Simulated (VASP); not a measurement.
# Ce (Fm-3m) in VASP: further runs

Ce is run at these levels: r2SCAN; tasks: single point.

All numbers are computed with VASP 6.6.1; they aren't measurements. Logs are shortened: lines on timing, memory, paths and dates and some standing lists are left out, and cuts for length are marked.

## (1) The cell of the first run

It takes space group Fm-3m (No. 225, cubic). The conventional cell has a = 4.678 Å, b = 4.678 Å, c = 4.678 Å, α = 90.00°, β = 90.00°, γ = 90.00°. Ce (site symmetry m-3m) has 12 Ce at 3.31 Å within 4.4 Å.

## (2) Single point, r2SCAN

Contents of POSCAR:

```
Ce
1.0
    0.0000000000      2.3390384114      2.3390384114
    2.3390384114      0.0000000000      2.3390384114
    2.3390384114      2.3390384114      0.0000000000
Ce
1
Direct
    0.0000000000      0.0000000000      0.0000000000
```

Contents of INCAR.step1:

```
SYSTEM = Ce
ALGO = Normal ; EDIFF = 1E-4
ENCUT = 520 ; GGA = PE
ISMEAR = -1 ; LASPH = .True.
LCHARG = .False. ; LREAL = .False.
LWAVE = .True. ; NBANDS = 12
NELM = 100 ; PREC = Accurate
SIGMA = 0.3
```

Contents of INCAR.step2:

```
SYSTEM = Ce
ALGO = Normal ; EDIFF = 1E-7
ENCUT = 520 ; ISIF = 2
ISMEAR = -1 ; ISTART = 1
LASPH = .True. ; LCHARG = .True.
LELF = .True. ; LMIXTAU = .True.
LREAL = .False. ; LVHAR = .True.
LWAVE = .False. ; METAGGA = R2SCAN
NBANDS = 12 ; NELM = 100
PREC = Accurate ; SIGMA = 0.3
```

Contents of KPOINTS:

```
k-points
0
Gamma
  12 12 12
  0 0 0
```

Potentials or basis: VASP PAW PBE potentials, release 64 (Ce).

On the command line:

```console
$ cat potpaw_PBE.64/Ce/POTCAR > POTCAR
$ cp INCAR.step1 INCAR
$ mpirun -np 1 vasp_std > vasp.out
$ cp INCAR.step2 INCAR
$ mpirun -np 1 vasp_std > vasp.out
```

OUTCAR:

```text
SYSTEM = Ce
   EDIFF = 1E-7
   ENCUT = 520
   ISIF = 2
   ISMEAR = -1
   ISTART = 1
   LASPH = .True.
   LREAL = .False.
   METAGGA = R2SCAN
   NELM = 100
   PREC = Accurate

 ion  position               nearest neighbor table
   1  0.000  0.000  0.000-

  LATTYP: Found a face centered cubic cell.
 ALAT       =     4.6780768228

  Lattice vectors:

 A1 = (   0.0000000000,   2.3390384114,   2.3390384114)
 A2 = (   2.3390384114,   0.0000000000,   2.3390384114)
 A3 = (   2.3390384114,   2.3390384114,   0.0000000000)

Analysis of symmetry for initial positions (statically):
=====================================================================
 Subroutine PRICEL returns:
 Original cell was already a primitive cell.

 Routine SETGRP: Setting up the symmetry group for a
 face centered cubic supercell.

 Subroutine GETGRP returns: Found 48 space group operations
 (whereof 48 operations were pure point group operations)
 out of a pool of 48 trial point group operations.

The static configuration has the point symmetry O_h .

Analysis of symmetry for dynamics (positions and initial velocities):
=====================================================================
 Subroutine PRICEL returns:
 Original cell was already a primitive cell.

 Routine SETGRP: Setting up the symmetry group for a
 face centered cubic supercell.

 Subroutine GETGRP returns: Found 48 space group operations
 (whereof 48 operations were pure point group operations)
 out of a pool of 48 trial point group operations.

The dynamic configuration has the point symmetry O_h .

 Subroutine INISYM returns: Found 48 space group operations
 (whereof 48 operations are pure point group operations),
 and found     1 'primitive' translations

----------------------------------------------------------------------------------------

                                     Primitive cell

  volume of cell :      25.5942

  direct lattice vectors                    reciprocal lattice vectors
     0.000000000  2.339038411  2.339038411    -0.213763056  0.213763056  0.213763056
     2.339038411  0.000000000  2.339038411     0.213763056 -0.213763056  0.213763056
     2.339038411  2.339038411  0.000000000     0.213763056  0.213763056 -0.213763056

  length of vectors
     3.307899844  3.307899844  3.307899844     0.370248475  0.370248475  0.370248475

[... 83 lines left out ...]
   NFREE  =      0    steps in history (QN), initial steepest desc. (CG)
   ISIF   =      2    stress and relaxation
   ISYM   =      2    0-nonsym 1-usesym 2-fastsym
   POTIM  = 0.5000    time-step for ionic-motion
   TEBEG  =    0.0;   TEEND  =   0.0 temperature during run
   PSTRESS=    0.0 pullay stress
   NELECT =      12.0000    total number of electrons
   NUPDOWN=      -1.0000    fix difference up-down
   EMIN   =  10.00;   EMAX   =-10.00  energy-range for DOS
   EFERMI =   0.00;   METHOD = LEGACY
   ISMEAR =    -1;   SIGMA  =   0.30  broadening in eV -4-tet -1-fermi 0-gaus
   EFERMI_NEDOS =   21; number of points for ismear=-14 and -15
   IALGO  =     38    algorithm
   IMIX   =      4    mixing-type and parameters
     AMIX     =   0.40;   BMIX     =  1.00
     AMIX_MAG =   1.60;   BMIX_MAG =  1.00
  volume/ion in A,a.u.               =      25.59       172.72
  Fermi-wavevector in a.u.,A,eV,Ry     =   1.271807  2.403367 22.007331  1.617493
  Thomas-Fermi vector in A             =   2.404720
   LORBIT       =      0    0 simple, 1 ext, 2 COOP (PROOUT), +10 PAW based schemes
   METAGGA = R2SCAN    functional components
   LHFCALC =     F    Hartree Fock is set to
   AEXX    =    0.0000 exact exchange contribution
   IVDW    =     0    specifies the selected vdW correction
   LEPSILON=     F    determine dielectric tensor
   LRPA    =     F    only Hartree local field effects (RPA)
 non-spin polarized calculation
  energy-cutoff  :      520.00
  volume of cell :       25.59
 maximum number of plane-waves:       701
 NGX is ok and might be reduce to    28
   NGX = 13   NGY = 13   NGZ = 13

 number of electron      12.0000000 magnetization

 Free energy of the ion-electron system (eV)
  ---------------------------------------------------
  ext. energy  EPLUGINS =         0.00000000
  ---------------------------------------------------
  free energy    TOTEN  =       -31.21328423 eV

  energy without entropy =      -30.37004372  energy(sigma->0) =      -30.79166397

 E-fermi :   9.9815     XC(G=0): -12.2949

 val. band max:        9.9603101699   @ k =  -0.1667   0.2500   0.0833
 cond. band min:      10.0064890908   @ k =  -0.3333   0.0833   0.0000
 fundamental gap:      0.0461789209
 Fermi energy:         9.9814614855

 k-point     1 :       0.0000    0.0000    0.0000
  band No.  band energies     occupation
      1     -26.0701      2.00000
      2      -6.5893      2.00000
      3      -6.5893      2.00000
      4      -6.5893      2.00000
      5       7.1661      1.99983
      6       9.9434      1.06340
      7      10.7326      0.15116
      8      10.7326      0.15116
      9      10.7326      0.15116
     10      11.6627      0.00734
     11      11.6627      0.00734
     12      11.6627      0.00734
[... 331 lines left out ...]
 k-point    24 :      -0.4167    0.1667    0.0000
  band No.  band energies     occupation
      1     -25.3598      2.00000
      2      -9.5733      2.00000
      3      -7.6688      2.00000
      4      -7.1182      2.00000
      5       8.6299      1.97814
      6       9.4906      1.67405
      7      10.8261      0.11299
      8      10.8924      0.09162
      9      11.0729      0.05126
     10      11.0919      0.04818
     11      11.4230      0.01624
     12      11.4310      0.01582

 [... further k-points ...]

------------------------ aborting loop because EDIFF is reached ----------------------------------------

  FORCE on cell =-STRESS in cart. coord.  units (eV):
  Direction    XX          YY          ZZ          XY          YZ          ZX
  --------------------------------------------------------------------------------------
  -------------------------------------------------------------------------------------
  Total        0.5318782      0.5318782      0.5318782      0.0000000     -0.0000000      0.0000000
  in kB       33.2951314     33.2951314     33.2951314      0.0000000     -0.0000000      0.0000000
  external PRESSURE =      33.2951314 kB  Pullay stress =       0.0000000 kB

 VOLUME and BASIS-vectors are now :
 -----------------------------------------------------------------------------
  energy-cutoff  :      520.00
  volume of cell :       25.59
      direct lattice vectors                 reciprocal lattice vectors
     0.000000000  2.339038411  2.339038411    -0.213763056  0.213763056  0.213763056
     2.339038411  0.000000000  2.339038411     0.213763056 -0.213763056  0.213763056
     2.339038411  2.339038411  0.000000000     0.213763056  0.213763056 -0.213763056

 POSITION                                       TOTAL-FORCE (eV/Angst)
 -----------------------------------------------------------------------------------
      0.00000      0.00000      0.00000        -0.000000      0.000000      0.000000
 -----------------------------------------------------------------------------------
    total drift:                                0.000000     -0.000000      0.000000

  FREE ENERGIE OF THE ION-ELECTRON SYSTEM (eV)
  ---------------------------------------------------
  free  energy   TOTEN  =       -31.2132842313 eV

  energy  without entropy=      -30.3700437176  energy(sigma->0) =      -30.79166397
```

Wall time 3 min (1 thread of Intel Xeon Platinum 8259CL at 2.50GHz (Skylake/Cascade Lake), shared host); peak memory 0.19 GiB.

What came out:

```
Free energy            : -31.2133 eV
Pressure               : 3.3 GPa
Band gap on the k mesh : zero (band 6 reaches 10.56 eV, above the bottom of band 7 at 9.96 eV)
```

Levels at points of the mesh, in eV from the Fermi level:
| k point | band 4 | band 5 | band 6 | band 7 | band 8 | band 9 |
| --- | --- | --- | --- | --- | --- | --- |
| (0.00, 0.00, 0.00) | -16.57 | -2.82 | -0.04 | 0.75 | 0.75 | 0.75 |
| (0.50, 0.00, 0.00) | -16.97 | -2.24 | 0.11 | 0.91 | 0.91 | 1.13 |
| (0.50, 0.50, 0.00) | -17.72 | -3.24 | -2.55 | 0.98 | 1.09 | 1.09 |

Caveat: the PAW data sets were made with another functional, which shifts forces and pressure a little; spin-orbit coupling is left out, which moves the levels of the heavy elements. Spin polarisation is off, so any magnetic state and its effect on volume and gap are missing.

## (3) Single point, r2SCAN

POSCAR is that of step 2.

Contents of INCAR.step1:

```
PREC = Accurate
ENCUT = 520
ISMEAR = -1
SIGMA = 0.6
LREAL = False
LASPH = True
NELM = 80
NBANDS = 12
GGA = PE
ALGO = Normal
EDIFF = 1E-4
LWAVE = True
LCHARG = False
```

Contents of INCAR.step2:

```
PREC = Accurate
ENCUT = 520
EDIFF = 1E-7
ISMEAR = -1
SIGMA = 0.6
LREAL = False
LASPH = True
NELM = 80
ALGO = Normal
ISIF = 2
LWAVE = False
LCHARG = True
METAGGA = R2SCAN
LMIXTAU = True
LELF = True
LVHAR = True
NBANDS = 12
ISTART = 1
```

Contents of KPOINTS:

```
regular mesh
0
Gamma
  12 12 12
```

Potentials or basis: VASP PAW PBE potentials, release 64 (Ce).

On the command line:

```console
$ cat potpaw_PBE.64/Ce/POTCAR > POTCAR
$ cp INCAR.step1 INCAR
$ mpirun -np 1 vasp_std > vasp.out
$ cp INCAR.step2 INCAR
$ mpirun -np 1 vasp_std > vasp.out
```

It took 4 min on 1 thread of Intel Xeon Platinum 8259CL at 2.50GHz (Skylake/Cascade Lake), shared host; peak memory 0.2 GiB.

Results (log left out):

| Quantity | Value |
| --- | --- |
| Free energy | -32.3888 eV |
| Pressure | 9.8 GPa |
| Band gap on the k mesh | zero (band 6 reaches 10.81 eV, above the bottom of band 7 at 10.14 eV) |

Levels at points of the mesh, in eV from the Fermi level:
| k point | band 4 | band 5 | band 6 | band 7 | band 8 | band 9 |
| --- | --- | --- | --- | --- | --- | --- |
| (0.00, 0.00, 0.00) | -16.36 | -2.80 | 0.47 | 1.31 | 1.31 | 1.31 |
| (0.50, 0.00, 0.00) | -16.78 | -2.22 | 0.57 | 1.41 | 1.41 | 1.43 |
| (0.50, 0.50, 0.00) | -17.54 | -3.27 | -2.55 | 1.49 | 1.59 | 1.59 |

Caveat: the PAW data sets were made with another functional, which shifts forces and pressure a little; spin-orbit coupling is left out, which moves the levels of the heavy elements. Spin polarisation is off, so any magnetic state and its effect on volume and gap are missing.

The «fundamental gap» in VASP's log is the distance between the sampled levels on either side of the Fermi energy, which even a metal has on a finite mesh.

Checking the settings:

There is a warning in the output of one of the VASP runs behind these results (Ce, r2SCAN, 12×12×12 mesh):

```
Your highest band is occupied at some k-points! Unless you are
performing a calculation for an insulator or semiconductor, without
unoccupied bands, you have included TOO FEW BANDS!! Please increase
the parameter NBANDS in file INCAR to ensure that the highest band
is unoccupied at all k-points. It is always recommended to include
a few unoccupied bands to accelerate the convergence of
molecular-dynamics runs (even for insulators or semiconductors),
since the presence of unoccupied bands improves wavefunction
prediction and helps to suppress 'band-crossings'.
```

With 12 bands the highest one wasn't always empty. A run without an empty band can't tell whether further states should be occupied, and if they should, its results are off.

The run was repeated with this line in the INCAR, all else as before:

```
NBANDS = 18
```

The warning no longer appears.

|  | first run | second run |
| --- | --- | --- |
| energy per atom, σ → 0 (eV) | -30.9440 | -30.9186 |
| pressure (GPa) | 9.81 | 10.52 |

With the change the energy per atom rises by 0.0254 eV and the pressure rises by 0.71 GPa. As far as this setting goes, the second run's values are the better ones. The other settings and the input cell are as before, and weren't tested.

Both runs used VASP 6.6.1, the later one in a build with local bug fixes that don't change this comparison. The second took 79 s on one core of an Intel Xeon 6975P-C, on a shared host.
